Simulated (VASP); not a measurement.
# GaN (Fm-3m) in VASP: a series of runs

One crystal, GaN, is run at these levels: PBE, PBE+D3(BJ), PBEsol; tasks: relaxation of cell and atoms.

Everything below comes from runs of VASP 6.6.1. Logs are shortened: lines on timing, memory, paths and dates and some standing lists are left out, and cuts for length are marked.

### Step 1. The structure

The structure is cubic, space group Fm-3m (No. 225). Conventional cell: a = 4.270 Å, b = 4.270 Å, c = 4.270 Å, α = 90.00°, β = 90.00°, γ = 90.00°. Around Ga (site symmetry m-3m) lie 6 N at 2.14 Å. N (site symmetry m-3m) has 6 Ga at 2.14 Å as nearest neighbours.

Measurements of this composition are mostly on another form, of space group No. 186.

### Step 2. Relaxation of cell and atoms, PBE

The input, INCAR:

```
ALGO = Normal
EDIFF = 1E-7
EDIFFG = -0.005
ENCUT = 600
GGA = PE
IBRION = 2
ISIF = 3
ISMEAR = 0
LASPH = True
LCHARG = False
LREAL = False
LWAVE = False
NELM = 60
NSW = 90
PREC = Accurate
SIGMA = 0.02
```

The input, KPOINTS:

```
k-points
0
Gamma
  14 14 14
```

The input, POSCAR:

```
GaN
1.0
    0.0000000000      2.1352350000      2.1352350000
    2.1352350000      0.0000000000      2.1352350000
    2.1352350000      2.1352350000      0.0000000000
Ga N
1 1
Direct
    0.0000000000      0.0000000000      0.0000000000
    0.5000000000      0.5000000000      0.5000000000
```

Potentials or basis: VASP PAW PBE potentials, release 64 (Ga_d, N).

Started as:

```bash
$ cat potpaw_PBE.64/Ga_d/POTCAR potpaw_PBE.64/N/POTCAR > POTCAR
$ mpirun -np 1 vasp_std > vasp.out
```

OUTCAR:

```text
EDIFF = 1E-7
   EDIFFG = -0.005
   ENCUT = 600
   GGA = PE
   IBRION = 2
   ISIF = 3
   ISMEAR = 0
   LASPH = True
   LREAL = False
   NELM = 60
   NSW = 90
   PREC = Accurate

 ion  position               nearest neighbor table
   1  0.000  0.000  0.000-   2 2.14   2 2.14   2 2.14   2 2.14   2 2.14   2 2.14
   2  0.500  0.500  0.500-   1 2.14   1 2.14   1 2.14   1 2.14   1 2.14   1 2.14

  LATTYP: Found a face centered cubic cell.
 ALAT       =     4.2704700000

  Lattice vectors:

 A1 = (   0.0000000000,   2.1352350000,   2.1352350000)
 A2 = (   2.1352350000,   0.0000000000,   2.1352350000)
 A3 = (   2.1352350000,   2.1352350000,   0.0000000000)

Analysis of symmetry for initial positions (statically):
=====================================================================
 Subroutine PRICEL returns:
 Original cell was already a primitive cell.

 Routine SETGRP: Setting up the symmetry group for a
 face centered cubic supercell.

 Subroutine GETGRP returns: Found 48 space group operations
 (whereof 48 operations were pure point group operations)
 out of a pool of 48 trial point group operations.

The static configuration has the point symmetry O_h .

Analysis of symmetry for dynamics (positions and initial velocities):
=====================================================================
 Subroutine PRICEL returns:
 Original cell was already a primitive cell.

 Routine SETGRP: Setting up the symmetry group for a
 face centered cubic supercell.

 Subroutine GETGRP returns: Found 48 space group operations
 (whereof 48 operations were pure point group operations)
 out of a pool of 48 trial point group operations.

The dynamic configuration has the point symmetry O_h .

 Subroutine INISYM returns: Found 48 space group operations
 (whereof 48 operations are pure point group operations),
 and found     1 'primitive' translations

----------------------------------------------------------------------------------------

                                     Primitive cell

  volume of cell :      19.4700

  direct lattice vectors                    reciprocal lattice vectors
     0.000000000  2.135235000  2.135235000    -0.234166263  0.234166263  0.234166263
     2.135235000  0.000000000  2.135235000     0.234166263 -0.234166263  0.234166263
     2.135235000  2.135235000  0.000000000     0.234166263  0.234166263 -0.234166263

  length of vectors
     3.019678296  3.019678296  3.019678296     0.405587864  0.405587864  0.405587864

  position of ions in fractional coordinates (direct lattice)
     0.000000000  0.000000000  0.000000000
     0.500000000  0.500000000  0.500000000

  ion indices of the primitive-cell ions
   primitive index   ion index
                 1           1
                 2           2

----------------------------------------------------------------------------------------

 KPOINTS: k-points

Automatic generation of k-mesh.
 Grid dimensions read from file:
 generate k-points for:   14   14   14

 Generating k-lattice:

  Cartesian coordinates                     Fractional coordinates (reciprocal lattice)
    -0.016726162  0.016726162  0.016726162     0.071428571  0.000000000  0.000000000
     0.016726162 -0.016726162  0.016726162     0.000000000  0.071428571  0.000000000
     0.016726162  0.016726162 -0.016726162     0.000000000  0.000000000  0.071428571

  Length of vectors
     0.028970562  0.028970562  0.028970562

  Shift w.r.t. Gamma in fractional coordinates (k-lattice)
     0.000000000  0.000000000  0.000000000

 Subroutine IBZKPT returns following result:
 ===========================================

 Found    104 irreducible k-points:

 Following reciprocal coordinates:
            Coordinates               Weight
  0.000000  0.000000  0.000000      1.000000
  0.071429  0.000000  0.000000      8.000000
  0.142857  0.000000  0.000000      8.000000
  0.214286  0.000000  0.000000      8.000000
  0.285714  0.000000  0.000000      8.000000
  0.357143  0.000000  0.000000      8.000000
[... 16 lines left out ...]
  0.214286  0.142857  0.000000     24.000000
  0.285714  0.142857  0.000000     24.000000
 [... further k-points ...]
   k-points           NKPTS =    104   k-points in BZ     NKDIM =    104   number of bands    NBANDS=     13
   number of dos      NEDOS =    301   number of ions     NIONS =      2
   total plane-waves  NPLWV =  13824
   dimension x,y,z NGX =    24 NGY =   24 NGZ =   24
   dimension x,y,z NGXF=    48 NGYF=   48 NGZF=   48
   ions per type =               1   1
   NGX,Y,Z   is equivalent  to a cutoff of  13.21, 13.21, 13.21 a.u.
   NGXF,Y,Z  is equivalent  to a cutoff of  26.43, 26.43, 26.43 a.u.
 SYSTEM =  unknown system
   PREC   = accura    normal or accurate (medium, high low for compatibility)
   ISTART =      0    job   : 0-new  1-cont  2-samecut
   ICHARG =      2    charge: 1-file 2-atom 10-const
   ISPIN  =      1    spin polarized calculation?
   LNONCOLLINEAR =      F non collinear calculations
   LSORBIT =      F    spin-orbit coupling
   LASPH  =      T    aspherical Exc in radial PAW
   ENCUT  =  600.0 eV  44.10 Ry    6.64 a.u.   6.03  6.03  6.03*2*pi/ulx,y,z
   NELM   =     60;   NELMIN=  2; NELMDL= -5     # of ELM steps
   EDIFF  = 0.1E-06   stopping-criterion for ELM
   LREAL  =      F    real-space projection
   EDIFFG = -.5E-02   stopping-criterion for IOM
   NSW    =     90    number of steps for IOM
   IBRION =      2    ionic relax: 0-MD 1-quasi-New 2-CG
   NFREE  =      1    steps in history (QN), initial steepest desc. (CG)
   ISIF   =      3    stress and relaxation
   ISYM   =      2    0-nonsym 1-usesym 2-fastsym
   POTIM  = 0.5000    time-step for ionic-motion
   TEBEG  =    0.0;   TEEND  =   0.0 temperature during run
   PSTRESS=    0.0 pullay stress
   NELECT =      18.0000    total number of electrons
   NUPDOWN=      -1.0000    fix difference up-down
   EMIN   =  10.00;   EMAX   =-10.00  energy-range for DOS
   EFERMI =   0.00;   METHOD = LEGACY
   ISMEAR =     0;   SIGMA  =   0.02  broadening in eV -4-tet -1-fermi 0-gaus
   EFERMI_NEDOS =   21; number of points for ismear=-14 and -15
   IALGO  =     38    algorithm
   IMIX   =      4    mixing-type and parameters
     AMIX     =   0.40;   BMIX     =  1.00
     AMIX_MAG =   1.60;   BMIX_MAG =  1.00
  volume/ion in A,a.u.               =       9.74        65.70
  Fermi-wavevector in a.u.,A,eV,Ry     =   1.594814  3.013761 34.605481  2.543431
  Thomas-Fermi vector in A             =   2.692830
   LORBIT       =      0    0 simple, 1 ext, 2 COOP (PROOUT), +10 PAW based schemes
   GGA     = PE    functional components
   LHFCALC =     F    Hartree Fock is set to
   AEXX    =    0.0000 exact exchange contribution
   IVDW    =     0    specifies the selected vdW correction
   LEPSILON=     F    determine dielectric tensor
   LRPA    =     F    only Hartree local field effects (RPA)
 conjugate gradient relaxation of ions
 non-spin polarized calculation
 Gauss-broadening in eV      SIGMA  =   0.02
  energy-cutoff  :      600.00
  volume of cell :       19.47
 maximum number of plane-waves:       663
   NGX = 13   NGY = 13   NGZ = 13

--------------------------------------- Ionic step        1  -------------------------------------------

 number of electron      18.0000005 magnetization

 Free energy of the ion-electron system (eV)
  ---------------------------------------------------
  ext. energy  EPLUGINS =         0.00000000
  ---------------------------------------------------
  free energy    TOTEN  =       -11.20851917 eV

  energy without entropy =      -11.20851917  energy(sigma->0) =      -11.20851917

------------------------ aborting loop because EDIFF is reached ----------------------------------------

  FORCE on cell =-STRESS in cart. coord.  units (eV):
  Direction    XX          YY          ZZ          XY          YZ          ZX
  --------------------------------------------------------------------------------------
  -------------------------------------------------------------------------------------
  Total        0.0274495      0.0274495      0.0274495     -0.0000000     -0.0000000      0.0000000
  in kB        2.2587972      2.2587972      2.2587972     -0.0000000     -0.0000000      0.0000000
  external PRESSURE =       2.2587972 kB  Pullay stress =       0.0000000 kB

 VOLUME and BASIS-vectors are now :
 -----------------------------------------------------------------------------
  energy-cutoff  :      600.00
  volume of cell :       19.47
      direct lattice vectors                 reciprocal lattice vectors
     0.000000000  2.135235000  2.135235000    -0.234166263  0.234166263  0.234166263
     2.135235000  0.000000000  2.135235000     0.234166263 -0.234166263  0.234166263
     2.135235000  2.135235000  0.000000000     0.234166263  0.234166263 -0.234166263
[... 37 lines left out ...]
 POSITION                                       TOTAL-FORCE (eV/Angst)
 -----------------------------------------------------------------------------------
     -0.00000      2.13665      2.13665        -0.000000      0.000000      0.000000
      2.13665      2.13665      2.13665         0.000000     -0.000000     -0.000000
 -----------------------------------------------------------------------------------
    total drift:                               -0.000000     -0.000000      0.000000

  FREE ENERGIE OF THE ION-ELECTRON SYSTEM (eV)
  ---------------------------------------------------
  free  energy   TOTEN  =       -11.2085275994 eV

  energy  without entropy=      -11.2085275994  energy(sigma->0) =      -11.20852760

--------------------------------------- Ionic step        3  -------------------------------------------

 number of electron      18.0000005 magnetization

 Free energy of the ion-electron system (eV)
  ---------------------------------------------------
  ext. energy  EPLUGINS =         0.00000000
  ---------------------------------------------------
  free energy    TOTEN  =       -11.20853617 eV

  energy without entropy =      -11.20853617  energy(sigma->0) =      -11.20853617

 E-fermi :   7.6783     XC(G=0): -12.8977

 val. band max:        7.5043504879   @ k =  -0.2143   0.1429   0.0000
 cond. band min:       7.8934442793   @ k =   0.5000   0.5000   0.0000
 fundamental gap:      0.3890937914
 Fermi energy:         7.6783151852

 k-point     1 :       0.0000    0.0000    0.0000
  band No.  band energies     occupation
      1      -9.4849      2.00000
      2      -6.5011      2.00000
      3      -6.5011      2.00000
      4      -6.5011      2.00000
      5      -6.4144      2.00000
      6      -6.4144      2.00000
      7       7.0242      2.00000
      8       7.0242      2.00000
      9       7.0242      2.00000
     10       9.3754      0.00000
     11      22.0386      0.00000
     12      22.0386      0.00000
     13      22.0386      0.00000

 k-point     2 :       0.0714    0.0000    0.0000
  band No.  band energies     occupation
      1      -9.3885      2.00000
      2      -6.5046      2.00000
      3      -6.4957      2.00000
      4      -6.4957      2.00000
      5      -6.4210      2.00000
      6      -6.4210      2.00000
      7       6.3096      2.00000
      8       7.0338      2.00000
      9       7.0338      2.00000
     10       9.9854      0.00000
     11      20.3609      0.00000
[... 339 lines left out ...]
 k-point    24 :       0.2857    0.1429    0.0000
  band No.  band energies     occupation
      1      -8.2869      2.00000
      2      -6.5585      2.00000
      3      -6.5010      2.00000
      4      -6.4740      2.00000
      5      -6.3472      2.00000
      6      -6.3343      2.00000
      7       3.1002      2.00000
      8       6.2771      2.00000
      9       6.5171      2.00000
     10      12.6452      0.00000
     11      15.9270      0.00000
     12      17.5374      0.00000
     13      19.6121      0.00000

 [... further k-points ...]

------------------------ aborting loop because EDIFF is reached ----------------------------------------

  FORCE on cell =-STRESS in cart. coord.  units (eV):
  Direction    XX          YY          ZZ          XY          YZ          ZX
  --------------------------------------------------------------------------------------
  -------------------------------------------------------------------------------------
  Total        0.0026442      0.0026442      0.0026442      0.0000000      0.0000000      0.0000000
  in kB        0.2173232      0.2173232      0.2173232      0.0000000      0.0000000      0.0000000
  external PRESSURE =       0.2173232 kB  Pullay stress =       0.0000000 kB

 VOLUME and BASIS-vectors are now :
 -----------------------------------------------------------------------------
  energy-cutoff  :      600.00
  volume of cell :       19.49
      direct lattice vectors                 reciprocal lattice vectors
    -0.000000000  2.136096012  2.136096012    -0.234071876  0.234071876  0.234071876
     2.136096012 -0.000000000  2.136096012     0.234071876 -0.234071876  0.234071876
     2.136096012  2.136096012 -0.000000000     0.234071876  0.234071876 -0.234071876

 POSITION                                       TOTAL-FORCE (eV/Angst)
 -----------------------------------------------------------------------------------
      0.00000      0.00000      0.00000         0.000000      0.000000      0.000000
      2.13610      2.13610      2.13610         0.000000     -0.000000     -0.000000
 -----------------------------------------------------------------------------------
    total drift:                                0.000000     -0.000000     -0.000000

  FREE ENERGIE OF THE ION-ELECTRON SYSTEM (eV)
  ---------------------------------------------------
  free  energy   TOTEN  =       -11.2085361744 eV

  energy  without entropy=      -11.2085361744  energy(sigma->0) =      -11.20853617

 reached required accuracy - stopping structural energy minimisation
```

Run time: 18 s. Hardware: 1 thread of Intel Xeon 6975P-C (Granite Rapids), shared host; peak memory 0.16 GiB.

Results:

```yaml
Free_energy: -11.2085 eV
Relaxed_volume: 9.75 Å³/atom
Relaxed_cell: a = 3.021 Å, b = 3.021 Å, c = 3.021 Å, α = 60.00°, β = 60.00°, γ = 60.00°
Space_group_after_relaxing_to_0.05_Å: Fm-3m (No. 225)
Energy_gained_by_relaxing: 0.0 meV/atom
Ionic_steps: 3
Pressure_after_relaxing: 0.0 GPa
Band_gap_on_the_k_mesh: 0.39 eV, indirect (least direct gap 2.35 eV)
```

Final structure:
```
Ga N
1.0
     0.00000    2.13610    2.13610
     2.13610    0.00000    2.13610
     2.13610    2.13610    0.00000
Ga N
1 1
Direct
  0.00000 0.00000 0.00000
  0.50000 0.50000 0.50000
```

A k mesh can miss the band edges.

[end of part 1 of 2]
